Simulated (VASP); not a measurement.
# A VASP study of CdGeAs2 (PBEsol): structure first, properties next, part 6 of 6

How well does PBEsol reproduce what experiment finds for CdGeAs2? The cell is relaxed first, and properties follow on it. The start is a computed cell from the Materials Project.

VASP 6.6.1; PBEsol; plane waves and PAW (Cd, Ge_d, As).

So far, gap on the k-mesh (eV): step 2 (relaxing cell and atoms (PBEsol)) 0.222; step 3 (second relaxation) 0.222; step 6 (total and projected DOS (PBEsol)) 0.136; step 7 (zone-centre phonons (PBEsol)) 0.163. The relaxed cell has a = 5.949, c = 11.290 Å (conventional setting).

## 8. Electric field gradients (PBEsol)

Field gradients probe how far the charge around each nucleus departs from cubic symmetry; LASPH keeps the non-spherical terms inside the spheres.

Contents of INCAR:

```
SYSTEM = CdGeAs2
PREC = Accurate
ENCUT = 410
EDIFF = 1E-07
NELM = 100
ISMEAR = 0
SIGMA = 0.05
LREAL = .FALSE.
ALGO = Normal
GGA = PS
NBANDS = 44
LORBIT = 11
LWAVE = .FALSE.
LCHARG = .FALSE.
KPAR = 4
LEFG = .TRUE.
LASPH = .TRUE.
```

Contents of POSCAR:

```
CdGeAs2
1.0
   -2.9742578741      2.9742578741      5.6449575746
    2.9742578741     -2.9742578741      5.6449575746
    2.9742578741      2.9742578741     -5.6449575746
Cd Ge As
2 2 4
Direct
    0.2500000000      0.7500000000      0.5000000000
    0.5000000000      0.5000000000      0.0000000000
    0.0000000000      0.0000000000      0.0000000000
    0.7500000000      0.2500000000      0.5000000000
    0.8750000000      0.3494556532      0.9744556532
    0.6505443468      0.6250000000      0.5255443468
    0.3750000000      0.9005443468      0.0255443468
    0.0994556532      0.1250000000      0.4744556532
```

Contents of KPOINTS:

```
Automatic mesh
0
Gamma
5 5 5
0 0 0
```

Potentials, in the order of the species: Cd, Ge_d and As (PBE family, release 64).

The run is started by

```bash
mpirun -np 4 vasp_std
```

Output:

```text
[... set-up lines as in an earlier step ...]
 entering main loop
       N       E                     dE             d eps       ncg     rms          rms(c)
[... 1 cycle as in an earlier step ...]
DAV:   2     0.621817980009E+02   -0.56412E+03   -0.54690E+03  1608   0.720E+02
DAV:   3    -0.287784481133E+02   -0.90960E+02   -0.89374E+02  1780   0.166E+02
DAV:   4    -0.340177322067E+02   -0.52393E+01   -0.52184E+01  1880   0.462E+01
DAV:   5    -0.341269257881E+02   -0.10919E+00   -0.10909E+00  1804   0.687E+00    0.869E+00
DAV:   6    -0.332325039773E+02    0.89442E+00   -0.19875E+00  1836   0.119E+01    0.673E+00
DAV:   7    -0.331341804576E+02    0.98324E-01   -0.79635E-01  1892   0.374E+00    0.282E+00
DAV:   8    -0.331247486477E+02    0.94318E-02   -0.10481E-01  1796   0.265E+00    0.549E-01
DAV:   9    -0.331235189067E+02    0.12297E-02   -0.16703E-02  1852   0.129E+00    0.118E-01
DAV:  10    -0.331232873735E+02    0.23153E-03   -0.18296E-03  1776   0.360E-01    0.470E-02
DAV:  11    -0.331233897675E+02   -0.10239E-03   -0.78464E-04  1904   0.157E-01    0.369E-02
DAV:  12    -0.331233570308E+02    0.32737E-04   -0.19040E-04  1724   0.106E-01    0.152E-02
DAV:  13    -0.331233616230E+02   -0.45922E-05   -0.10358E-05  1768   0.227E-02    0.874E-03
DAV:  14    -0.331233593167E+02    0.23063E-05   -0.88351E-06  1700   0.236E-02    0.998E-04
DAV:  15    -0.331233593531E+02   -0.36347E-07   -0.15312E-06  1604   0.535E-03    0.133E-03
DAV:  16    -0.331233593789E+02   -0.25851E-07   -0.25515E-08   976   0.151E-03
ion   1
     0.0000000     0.0000000    -0.0000000     0.1376872     0.0000000    -0.0000000
     0.0000561     0.0000000    -0.0000000     0.1376872     0.0000000    -0.0000000
     0.0000772     0.0000000    -0.0000000     0.1376872     0.0000000    -0.0000000
     0.0001064     0.0000000    -0.0000000     0.1376872     0.0000000    -0.0000000
     0.0001465     0.0000000    -0.0000000     0.1376872     0.0000000    -0.0000000

     0.0000000    -0.0000000    -0.0000000   -29.5313534     0.0000000    -0.0000000
     0.0000561    -0.0000000    -0.0000000   -29.5254435     0.0000000    -0.0000000
     0.0000772    -0.0000000    -0.0000000   -29.5221739     0.0000000    -0.0000000
     0.0001064    -0.0000000    -0.0000000   -29.5168950     0.0000000    -0.0000000
     0.0001465    -0.0000000    -0.0000000   -29.5084059     0.0000000    -0.0000000

ion   2
     0.0000000     0.0000000    -0.0000000     0.1376872     0.0000000    -0.0000000
     0.0000561     0.0000000    -0.0000000     0.1376872     0.0000000    -0.0000000
     0.0000772     0.0000000    -0.0000000     0.1376872     0.0000000    -0.0000000
     0.0001064     0.0000000    -0.0000000     0.1376872     0.0000000    -0.0000000
     0.0001465     0.0000000    -0.0000000     0.1376872     0.0000000    -0.0000000

     0.0000000    -0.0000000    -0.0000000   -29.5313534     0.0000000    -0.0000000
     0.0000561    -0.0000000    -0.0000000   -29.5254435     0.0000000    -0.0000000
     0.0000772    -0.0000000    -0.0000000   -29.5221739     0.0000000    -0.0000000
     0.0001064    -0.0000000    -0.0000000   -29.5168950     0.0000000    -0.0000000
     0.0001465    -0.0000000    -0.0000000   -29.5084059     0.0000000    -0.0000000

ion   3
     0.0000000    -0.0000000     0.0000000    -0.0108623    -0.0000000     0.0000000
     0.0000487    -0.0000000     0.0000000    -0.0108623    -0.0000000     0.0000000
     0.0000636    -0.0000000     0.0000000    -0.0108623    -0.0000000     0.0000000
     0.0000831    -0.0000000     0.0000000    -0.0108623    -0.0000000     0.0000000
     0.0001085    -0.0000000     0.0000000    -0.0108623    -0.0000000     0.0000000

     0.0000000    -0.0000000    -0.0000000    -3.0922204     0.0000000     0.0000000
     0.0000487    -0.0000000    -0.0000000    -3.0920987     0.0000000     0.0000000
     0.0000636    -0.0000000    -0.0000000    -3.0920421     0.0000000     0.0000000
     0.0000831    -0.0000000    -0.0000000    -3.0919569     0.0000000     0.0000000
     0.0001085    -0.0000000    -0.0000000    -3.0918295     0.0000000     0.0000000

ion   4
     0.0000000     0.0000000     0.0000000    -0.0108623     0.0000000    -0.0000000
     0.0000487     0.0000000     0.0000000    -0.0108623     0.0000000    -0.0000000
     0.0000636     0.0000000     0.0000000    -0.0108623     0.0000000    -0.0000000
     0.0000831     0.0000000     0.0000000    -0.0108623     0.0000000    -0.0000000
     0.0001085     0.0000000     0.0000000    -0.0108623     0.0000000    -0.0000000

     0.0000000     0.0000000    -0.0000000    -3.0922204     0.0000000    -0.0000000
     0.0000487     0.0000000    -0.0000000    -3.0920987     0.0000000    -0.0000000
     0.0000636     0.0000000    -0.0000000    -3.0920421     0.0000000    -0.0000000
     0.0000831     0.0000000    -0.0000000    -3.0919569     0.0000000    -0.0000000
     0.0001085     0.0000000    -0.0000000    -3.0918295     0.0000000    -0.0000000

ion   5
     0.0000000    -0.0000000     2.2639827    -0.1388510     0.0000000    -0.4035952
     0.0000490    -0.0000000     2.2639827    -0.1388510     0.0000000    -0.4035952
     0.0000675    -0.0000000     2.2639827    -0.1388510     0.0000000    -0.4035952
     0.0000929    -0.0000000     2.2639827    -0.1388510     0.0000000    -0.4035952
     0.0001280    -0.0000000     2.2639827    -0.1388510     0.0000000    -0.4035952

     0.0000000     0.0000000   124.3162725    -4.9799999     0.0000000   -19.6591175
     0.0000490     0.0000000   124.3115372    -4.9798027     0.0000000   -19.6583667
     0.0000675     0.0000000   124.3088780    -4.9796904     0.0000000   -19.6579439
     0.0000929     0.0000000   124.3045657    -4.9795075     0.0000000   -19.6572575
     0.0001280     0.0000000   124.2976079    -4.9792106     0.0000000   -19.6561488

ion   6
     0.0000000    -0.0000000    -0.0000000    -0.1388510    -2.2639827     0.4035952
     0.0000490    -0.0000000    -0.0000000    -0.1388510    -2.2639827     0.4035952
     0.0000675    -0.0000000    -0.0000000    -0.1388510    -2.2639827     0.4035952
     0.0000929    -0.0000000    -0.0000000    -0.1388510    -2.2639827     0.4035952
     0.0001280    -0.0000000    -0.0000000    -0.1388510    -2.2639827     0.4035952

     0.0000000    -0.0000000     0.0000000    -4.9799999  -124.3162725    19.6591175
     0.0000490    -0.0000000     0.0000000    -4.9798027  -124.3115372    19.6583667
     0.0000675    -0.0000000     0.0000000    -4.9796904  -124.3088780    19.6579439
     0.0000929    -0.0000000     0.0000000    -4.9795075  -124.3045657    19.6572575
     0.0001280    -0.0000000     0.0000000    -4.9792106  -124.2976079    19.6561488

ion   7
     0.0000000    -0.0000000    -2.2639827    -0.1388510    -0.0000000    -0.4035952
     0.0000490    -0.0000000    -2.2639827    -0.1388510    -0.0000000    -0.4035952
     0.0000675    -0.0000000    -2.2639827    -0.1388510    -0.0000000    -0.4035952
     0.0000929    -0.0000000    -2.2639827    -0.1388510    -0.0000000    -0.4035952
     0.0001280    -0.0000000    -2.2639827    -0.1388510    -0.0000000    -0.4035952

     0.0000000     0.0000000  -124.3162725    -4.9799999    -0.0000000   -19.6591175
     0.0000490     0.0000000  -124.3115372    -4.9798027    -0.0000000   -19.6583667
     0.0000675     0.0000000  -124.3088780    -4.9796904    -0.0000000   -19.6579439
     0.0000929     0.0000000  -124.3045657    -4.9795075    -0.0000000   -19.6572575
     0.0001280     0.0000000  -124.2976079    -4.9792106    -0.0000000   -19.6561488

ion   8
     0.0000000     0.0000000     0.0000000    -0.1388510     2.2639827     0.4035952
     0.0000490     0.0000000     0.0000000    -0.1388510     2.2639827     0.4035952
     0.0000675     0.0000000     0.0000000    -0.1388510     2.2639827     0.4035952
     0.0000929     0.0000000     0.0000000    -0.1388510     2.2639827     0.4035952
     0.0001280     0.0000000     0.0000000    -0.1388510     2.2639827     0.4035952

     0.0000000    -0.0000000     0.0000000    -4.9799999   124.3162725    19.6591175
     0.0000490    -0.0000000     0.0000000    -4.9798027   124.3115372    19.6583667
     0.0000675    -0.0000000     0.0000000    -4.9796904   124.3088780    19.6579439
     0.0000929    -0.0000000     0.0000000    -4.9795075   124.3045657    19.6572575
     0.0001280    -0.0000000     0.0000000    -4.9792106   124.2976079    19.6561488

   1 F= -.33123359E+02 E0= -.33123357E+02  d E =-.469748E-05
```

It took 39 s on 4 MPI ranks of AMD EPYC 9R45, shared host; peak memory 1.5 GiB.

Parts of OUTCAR (step 8):

```text
   NELECT =      72.0000    total number of electrons

 E-fermi :   2.9314

 k-point     1 :       0.0000    0.0000    0.0000
  band No.  band energies     occupation
    ...
     32       0.7306      2.00000
     33       0.7306      2.00000
     34       2.7273      2.00000
     35       2.8168      1.99882
     36       2.8168      1.99882
     37       3.0387      0.00242
     38       4.1628      0.00000
     39       4.5910      0.00000
     40       5.8088      0.00000
     41       5.8088      0.00000
    ...

  Total       -0.0286314     -0.0286314      0.0528887      0.0000000      0.0000000      0.0000000
  in kB       -0.2296548     -0.2296548      0.4242240      0.0000000      0.0000000      0.0000000
  external PRESSURE =      -0.0116952 kB  Pullay stress =       0.0000000 kB

 POSITION                                       TOTAL-FORCE (eV/Angst)
 -----------------------------------------------------------------------------------
      2.97426      0.00000      2.82248         0.000000      0.000000      0.000000
      0.00000      0.00000      5.64496        -0.000000      0.000000      0.000000
      0.00000      0.00000      0.00000        -0.000000      0.000000      0.000000
      0.00000      2.97426      2.82248         0.000000      0.000000     -0.000000
      1.33518      4.46139      1.41124         0.001563      0.000000      0.000000
      1.48713      1.63908      4.23372        -0.000000     -0.001563      0.000000
      1.63908     -1.48713      7.05620        -0.001563      0.000000      0.000000
      1.48713      1.33518     -1.41124         0.000000      0.001563      0.000000
 -----------------------------------------------------------------------------------
    total drift:                               -0.000006     -0.000006     -0.000000

  FREE ENERGIE OF THE ION-ELECTRON SYSTEM (eV)
  ---------------------------------------------------
  free  energy   TOTEN  =       -33.1233593789 eV

  energy  without entropy=      -33.1233546815  energy(sigma->0) =      -33.12335703

 Electric field gradients after diagonalization (V/A^2)
 (convention: |V_zz| > |V_xx| > |V_yy|)
----------------------------------------------------------------------
 ion       V_xx      V_yy      V_zz     asymmetry (V_yy - V_xx)/ V_zz
----------------------------------------------------------------------
   1     -18.677   -18.671    37.348       0.000
   2     -18.677   -18.671    37.348       0.000
   3      -1.897    -1.879     3.776       0.005
   4      -1.897    -1.879     3.776       0.005
   5     127.449    18.328  -145.777       0.749
   6     127.449    18.328  -145.777       0.749
   7     127.449    18.328  -145.777       0.749
   8     127.449    18.328  -145.777       0.749
----------------------------------------------------------------------

[... 9 parts as in an earlier step ...]

[... 8 further parts left out ...]
```

This step gave:

| Quantity | Value |
| --- | --- |
| SCF cycles | 16 |
| irreducible k-points | 18 |
| free energy (TOTEN) | -33.12 eV |
| Fermi energy | 2.931 eV |
| pressure | -0.001170 GPa |
| valence top at k | 0, 0, 0 |
| gap on the k-mesh | 0.2219 eV |
| least direct gap on the k-mesh | 0.2219 eV |

Electric field gradients, by row:

```csv
atom,Vxx (V/Å²),Vyy (V/Å²),Vzz (V/Å²),asymmetry
Cd1,-18.68,-18.67,37.35,0
Cd2,-18.68,-18.67,37.35,0
Ge3,-1.897,-1.879,3.776,0.005
Ge4,-1.897,-1.879,3.776,0.005
As5,127.4,18.33,-145.8,0.749
As6,127.4,18.33,-145.8,0.749
As7,127.4,18.33,-145.8,0.749
As8,127.4,18.33,-145.8,0.749
```

The largest gradient, -145.78 V/Å², sits on As5 and like sites; times the quadrupole moment of a nucleus that has one, it gives the coupling that NMR and NQR see.

## 9. Outcome

```json
{
  "relaxed volume": "24.97 Å³/atom",
  "relaxed conventional cell a, b, c": "5.949, 5.949, 11.290 Å",
  "space group after relaxing, within 0.02 Å": "I-42d (No. 122)",
  "band gap": "0.0406 eV, indirect (least direct gap of that run 0.216 eV)",
  "gap among the points of the DOS mesh alone, an upper bound": "0.136 eV",
  "highest zone-centre mode": "259 cm⁻¹",
  "largest field gradient Vzz": "-145.78 V/Å² on As5"
}
```

In words: With PBEsol, CdGeAs2 relaxes to 24.97 Å³/atom in space group I-42d (held by the symmetry of the run) and has an indirect gap of 0.0406 eV. Band structure (PBEsol): On this path the gap is indirect, 0.04 eV, with the valence top between S and Γ and the conduction bottom at Γ. The least direct gap is 0.22 eV. Zone-centre phonons (PBEsol): The highest mode in this list at Γ, 259.3 cm⁻¹, has its largest share on Ge (53 % of the kinetic energy). Semilocal functionals usually underestimate gaps. Spin-orbit coupling is left out; it would split some degenerate bands. Modes at Γ alone can't show that the crystal is stable at other wave vectors, and the LO-TO splitting is not included. No search among competing phases was made, and a listed structure need not be the one stable at ambient conditions. All values are for a static lattice at zero temperature.

Computed beside measured:

| quantity | measured | PBEsol |
| --- | --- | --- |
| lattice constant a (Å) | 5.9452 | 5.949 (+0.1 %) |
| lattice constant c (Å) | 11.2153 | 11.290 (+0.7 %) |

Measured values from arxiv:1401.4037 (2014).

Verdict: The lattice constant a is off by +0.1 %: good agreement. The lattice constant c is off by +0.7 %: good agreement. The grades are ours: good and fair within 0.7 and 1.5 % for the lattice constant a and 0.8 and 2 % for the lattice constant c. For lattice constants the calculation has a static lattice, without zero-point motion or thermal expansion.

## Rerun: a gap that belongs to the k points

The run discussed here is shown in an earlier part, not in this one.

The gap of the band run of CdGeAs2 at PBEsol is read on a 5×5×5 mesh and some extra points. That only samples the bands. Where the band edges lie between the points the gap comes out too wide, and bands that touch or cross can seem to have a gap. VASP doesn't warn of that.

Below, "first run" is the band run of CdGeAs2 at PBEsol, whose input and log are not printed here. The reruns are single points on the cell at which that run ended, with a narrow smearing, on meshes that are multiples of six and so hold the zone's halves and thirds. KPOINTS_OPT then adds 5×5×5 grids round the band edges found so far. The grids follow the edges, and get three times finer whenever they enclose them. Changes from the first run's INCAR to the rerun's:

```diff
-SIGMA = 0.05
+SIGMA = 0.01
-KPAR = 4
```

The rerun's KPOINTS:

```
Automatic mesh
0
Gamma
12 12 12
0 0 0
```

KPAR sets how the ranks divide the work, and VASP may round the number of bands up to suit it. The runs side by side ("none" means an overlap, or a gap under 0.02 eV):

| run | k mesh | extra k points | gap (eV) | wall time |
| --- | --- | --- | --- | --- |
| first run | 5×5×5 | 132 | 0.041 | 3.1 min on 4 ranks |
| the same again | 5×5×5 | 132 | 0.041 | 4.6 min on 4 ranks |
| test | 12×12×12 | 0 | 0.087 | 5.9 min on 4 ranks |
| rerun | 12×12×12 | 250 | none | 18 min on 4 ranks |

The first run was on 4 MPI ranks of AMD EPYC 9R45 (Zen 5), shared host. The later ones used another build of VASP 6.6.1, on AMD EPYC (Zen 3 and Zen 4) in virtual machines on shared hosts, so their times compare only roughly.

The gap of 0.041 eV came from the sampling. With PBEsol, this cell of CdGeAs2 has none above 0.02 eV: its bands overlap, touch or nearly touch, so at this level it is a metal or semimetal for practical purposes. Whether the real material has a gap is another question, since such functionals tend to underestimate gaps. Where the text above gives it a gap or calls it not metallic, that holds for the sampled points alone. Any other gap in this study is an upper bound in the same way, and wasn't redone in this section.

[Lines on the potential files, build, host, timing and source positions are cut from VASP's logs without a mark.]

[Logs are printed without paths, hosts, clocks, repeated set-up lines and the standing remarks that a program may print on its own settings, such as how far it seeks lower states.]

[Hosts, paths, dates, database ids (printed as entryN), source tags and the programs' standing remarks are cut or masked in the printed files.]

[A measured line is paired with the nearest computed mode of its activity, which favours agreement.]

[In band tables of VASP the shares of atoms and orbitals are scaled to a sum of 1 inside the atoms' spheres.]
